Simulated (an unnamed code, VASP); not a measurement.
# Cross-check of SnSe2 between VASP and the unnamed code, part 3 of 3

Wanted: the spread between two codes on one cell, functional and k mesh. The cell is taken from a series of runs on this material, whose earlier steps may have relaxed, scaled, displaced or heated it; both programs get it as it stands.

VASP 6.6.1 and the unnamed code.

So far: Set-up; the unnamed code: zone-centre phonons, PBE, pair 1; VASP: zone-centre phonons, PBE, pair 1; Differences.

## (5) VASP: zone-centre phonons, PBE, pair 2

Level of this step: PBE; plane waves and PAW (Sn_d, Se) (VASP).

Second derivatives magnify differences that forces hide, and they need a tight electronic threshold.

Contents of INCAR:

```
SYSTEM = SnSe2
PREC = Accurate
ENCUT = 500
EDIFF = 1E-08
NELM = 120
ISMEAR = 0
SIGMA = 0.1
LREAL = .FALSE.
ALGO = Normal
GGA = PE
NBANDS = 19
LORBIT = 11
LWAVE = .FALSE.
LCHARG = .FALSE.
ISIF = 2
LDIPOL = .TRUE.
IDIPOL = 3
DIPOL = 0.5 0.5 0.328
LVHAR = .TRUE.
IBRION = 8
LASPH = .TRUE.
GGA_COMPAT = .FALSE.
NELMDL = -8
KPAR = 2
```

Contents of POSCAR:

```
SnSe2
1.0
    3.7941948910      0.0000000000      0.0000000000
   -1.8970974455      3.2201517793      0.0000000000
    0.0000000000      0.0000000000     30.4600000000
Sn Se
1 2
Direct
    0.3324455757      0.6648911514      0.3282994091
    0.6671105454      0.3342210909      0.3851121390
    0.6671105454      0.3342210909      0.2714866792
```

Contents of KPOINTS:

```
Automatic mesh
0
Gamma
12 12 1
0 0 0
```

PAW data sets: Sn_d and Se (PBE family, release 64).

Run with:

```console
mpirun -np 2 vasp_std
```

Numbers of over 12 decimals in the logs are rounded to 6 here.

The program printed:

```text
[... set-up lines as in an earlier step ...]
 entering main loop
       N       E                     dE             d eps       ncg     rms          rms(c)
DAV:   1     0.175362309148E+03    0.17536E+03   -0.10190E+04  1970   0.989E+02
DAV:   2     0.949205084522E+01   -0.16587E+03   -0.16203E+03  2225   0.216E+02
DAV:   3    -0.108505383813E+02   -0.20343E+02   -0.20170E+02  2089   0.865E+01
DAV:   4    -0.114202828696E+02   -0.56974E+00   -0.56768E+00  2175   0.176E+01
[...]
DAV:  26    -0.110656177496E+02   -0.10978E-06    0.89486E-10  1729   0.999E-05    0.500E-05
DAV:  27    -0.110656178128E+02   -0.63176E-07    0.11584E-09  1479   0.678E-05    0.491E-05
DAV:  28    -0.110656178214E+02   -0.86634E-08    0.17181E-09  1529   0.332E-05
   1 F= -.11065618E+02 E0= -.11063679E+02  d E =-.387680E-02
 Linear response reoptimize wavefunctions to high precision
DAV:   1    -0.110656178256E+02   -0.41764E-08    0.17542E-09  1634   0.239E-05
DAV:   2    -0.110656178256E+02    0.29104E-10    0.17670E-09  1178   0.994E-06
[...]
RMM:  12    -0.783005453446E-01   -0.32440E-07    0.57963E-08  3400   0.187E-05    0.238E-06
RMM:  13    -0.783005615681E-01   -0.16223E-07    0.38159E-08  3536   0.793E-06    0.196E-06
RMM:  14    -0.783005612727E-01    0.29531E-09   -0.22182E-10  3101   0.130E-05    0.107E-06
 first order change of Fermi-energy   0.30448E-01
 force on displaced ion       2 direction 2 :   0.000  -0.223  -0.026
 Linear response progress:
  Degree of freedom:   6/  6
       N       E                     dE             d eps       ncg     rms          rms(c)
RMM:   1    -0.134356204161E+00   -0.13436E+00    0.76237E-03  3900   0.174E+00
RMM:   2    -0.111661488952E+00    0.22695E-01   -0.12899E-02  3273   0.569E-01    0.199E-01
RMM:   3    -0.109587493606E+00    0.20740E-02   -0.71714E-03  3130   0.299E-01    0.158E-01
RMM:   4    -0.108166007524E+00    0.14215E-02   -0.82735E-04  2932   0.123E-01    0.437E-02
[...]
RMM:  17    -0.108556571868E+00    0.39922E-06    0.37562E-08  3263   0.521E-05    0.363E-06
RMM:  18    -0.108556496037E+00    0.75831E-07    0.30610E-08  3301   0.212E-05    0.260E-06
RMM:  19    -0.108556505725E+00   -0.96886E-08    0.21435E-08  3282   0.126E-05    0.159E-06
 first order change of Fermi-energy   0.39763E+00
 force on displaced ion       2 direction 3 :   0.000  -0.021 -10.289
 Linear response finished
```

Parts of OUTCAR (step 5):

```text
  Total        0.3690231      1.1227780      0.0420927      0.0000000      0.0000000      0.0000000
  in kB        1.5886869      4.8336878      0.1812137      0.0000000      0.0000000      0.0000000
  external PRESSURE =       2.2011961 kB  Pullay stress =       0.0000000 kB

 POSITION                                       TOTAL-FORCE (eV/Angst)
 -----------------------------------------------------------------------------------
      0.00000      2.14105     10.00000        -0.000000     -0.000577      0.000000
      1.89710      1.07624     11.73052         0.000000      0.000289      0.015909
      1.89710      1.07624      8.26948         0.000000      0.000289     -0.015909
 -----------------------------------------------------------------------------------
    total drift:                                0.000001      0.000016      0.000097

[... 1 part as in an earlier step ...]

[... 1 further part left out ...]
```

## (6) the unnamed code: zone-centre phonons, PBE, pair 2

The same cell, functional, mesh and smearing now go to the unnamed code, which takes its cutoff from its data sets.

The cell is taken from a series of runs on this material, whose earlier steps may have relaxed, scaled, displaced or heated it; both programs get it as it stands.

Contents of input.yaml:

```yaml
crystal:
  lattice:
    - [3.794194891, 0.0, 0.0]
    - [-1.8970974455, 3.2201517793, 0.0]
    - [0.0, 0.0, 30.46]
  atoms:
    - { symbol: Sn, position: [0.3324455757, 0.6648911514, 0.3282994091] }
    - { symbol: Se, position: [0.6671105455, 0.3342210909, 0.385112139] }
    - { symbol: Se, position: [0.6671105455, 0.3342210909, 0.2714866792] }
  periodic: [true, true, false]
kpoints:
  mp_grid: { grid: [12, 12, 1] }
hamiltonian:
  xc: pbe
  pseudopotentials: { kind: paw, paw: { folder: soft_1 } }
scf:
  occupations: { method: gaussian, width: 0.1 }
output:
  eigenvalues: true
phonons:
  method: dfpt
```

Run with:

```console
dft run input.yaml --threads 4 --pin off --max-ram 16384MiB --backend cpu --events-out ev --progress --plain --runs-dir out
```

The program printed:

```text
[...]
Crystal: 3 atoms, lattice volume = 372.157 Å³
Basis set: ecut = 420 eV, 7321 PW (Γ), exchange–correlation on 54×54×432 points (8 copies of the dense FFT grid, shifted against one another)
Bands: 28, of which v1, the nominal top of the filled ones, is band 23 counted from 1 (22 counted from 0)
Symmetry: 4 space group operations
[...]
k-point 42: bands = [... 19 lower, -9.2334, -9.0943, -7.3945, -6.1707, -4.6428, -2.7856, -0.5095, -0.0212, ... 1 higher]
  ° read free of the cell's end (the report's vacuum.weakly_bound_levels)
[...]
ASR residual: 1.325e-4 → 0.000e0 eV/Å²; symmetrization residual: 1.735e-5 eV/Å²
[...]
ASR residual per site (eV/Å²): 1.32e-4 3.23e-5 2.34e-5
  Γ frequencies (cm⁻¹): -82.07 -79.07 0.00 0.00 0.00 131.85 134.83 198.18 231.53
[...]
[key lines of the parts left out:]
SCF converged after 11 iterations
Free energy (F): -16962.684758 eV
Fermi energy:    -5.558377 eV
```

Elapsed: 2.3 min, on 4 threads of Arm Neoverse V1, shared host; peak memory 1.8 GiB.

## (7) Differences

What differs besides the data sets and the points named for the pairs above, as far as they apply: the data sets hold 46 valence electrons in the unnamed code (on its PAW soft_1 files) and 26 in VASP. Total energies have different zeros and are not compared.

The two programs side by side:

| quantity | unnamed code | VASP | difference |
| --- | --- | --- | --- |
| frequency 3 of the sorted lists (cm⁻¹) | 0.0 | -45.4 | +45.4 |

That frequency is where the two lists differ most. Here are all the zone-centre modes by rising frequency (cm⁻¹; imaginary ones negative). Three are rigid translations and should lie at zero:

| program | modes |
| --- | --- |
| unnamed code | -82.1, -79.1, 0.0, 0.0, 0.0, 131.8, 134.8, 198.2, 231.5 |
| VASP | -82.4, -79.3, -45.4, -0.4, -0.1, 132.6, 135.2, 198.7, 226.9 |

Not compared: the zone-centre modes one by one (VASP has an acoustic mode far from zero). Where the cell holds vacuum, a pressure given here is an average over it and none of the material.

## (8) What came out

| Property | Result |
| --- | --- |
| difference in frequency 3 of the sorted lists (zone-centre phonons, PBE, pair 1) | 45 cm⁻¹ |
| difference in frequency 3 of the sorted lists (zone-centre phonons, PBE, pair 2) | 45 cm⁻¹ |

What this shows: The difference in frequency 3 of the sorted lists is 45 cm⁻¹ (zone-centre phonons, PBE, pair 1). The data sets hold unlike numbers of valence electrons (46 in the unnamed code and 26 in VASP), so part of the differences may come from the potentials. What causes the difference of the zone-centre phonons, PBE, pair 1 pair stays open here. What causes the difference of the zone-centre phonons, PBE, pair 2 pair stays open here. Such differences can come from data sets, numerical settings and the points named under the comparisons, not from the functional's error against experiment.

## A fault in the set-up: the dipole correction in a response run

Step 3, named below, is in an earlier part.

The input of VASP's phonon run in step 3 combines linear response (IBRION = 8) with the dipole correction (LDIPOL). VASP doesn't warn of that, but in this version the combination can spoil the modes that move atoms along the normal. The modes show it: a free slab can be moved in any direction at no cost, so three of them must be zero, yet only two lie within 10 cm⁻¹ of zero.

The rerun leaves the dipole correction out. Changes to INCAR:

```diff
-LDIPOL = .TRUE.
-IDIPOL = 3
-DIPOL = 0.5 0.5 0.328
-LVHAR = .TRUE.
-KPAR = 2
+KPAR = 8
```

KPAR shares the k points among the ranks. The runs side by side:

| run | LDIPOL |
| --- | --- |
| first run | on |
| rerun | off |
| finite displacements | on |

The modes in cm⁻¹, with imaginary ones negative and each column sorted, so that a row need not be the same vibration throughout:

| no. | first run | rerun | finite displacements |
| --- | --- | --- | --- |
| 1 | -82.5 | -82.5 | -82.5 |
| 2 | -79.2 | -79.2 | -79.3 |
| 3 | -45.4 | -0.3 | -0.1 |
| 4 | -0.3 | -0.1 | -0.1 |
| 5 | -0.1 | 0.0 | 0.0 |
| 6 | 132.7 | 132.7 | 132.5 |
| 7 | 135.1 | 135.1 | 135.1 |
| 8 | 199.0 | 198.8 | 198.9 |
| 9 | 226.9 | 232.0 | 232.3 |

Finite displacements (IBRION = 6) are an independent check, and do work with the dipole correction. Row by row, the rerun and that check differ by at most 0.3 cm⁻¹. The first run was on 2 MPI ranks of Intel Xeon Platinum 8559C (Emerald Rapids), shared host. The new runs used another build of VASP 6.6.1, on 8 MPI ranks of AMD EPYC (Zen 5) in a virtual machine, shared host.

Other runs of this study shared this setting, and were rerun too (modes are numbered from the lowest):

| run | quantity | first | rerun |
| --- | --- | --- | --- |
| PBE phonon run, first cell vector 3.794 Å (step 5) | mode 3 (cm⁻¹) | -45.4 | -0.4 |
|  | mode 9 (cm⁻¹) | 226.9 | 231.9 |

Row by row, the first run and the rerun differ most at no. 3 (-45.4 against -0.3 cm⁻¹) and no. 9 (226.9 against 232.0 cm⁻¹). These values supersede the first ones. Other numbers and conclusions above still rest on the first settings, and may be off too.

[Lines on the potential files, build, host, timing and source positions are cut from VASP's logs without a mark.]

[Logs are printed without paths, hosts, clocks, repeated set-up lines and the standing remarks that a program may print on its own settings, such as how far it seeks lower states.]

[Hosts, paths, dates, database ids (printed as entryN), source tags and the programs' standing remarks are cut or masked in the printed files.]

[VASP runs that did not converge can be left out without a line of their own.]
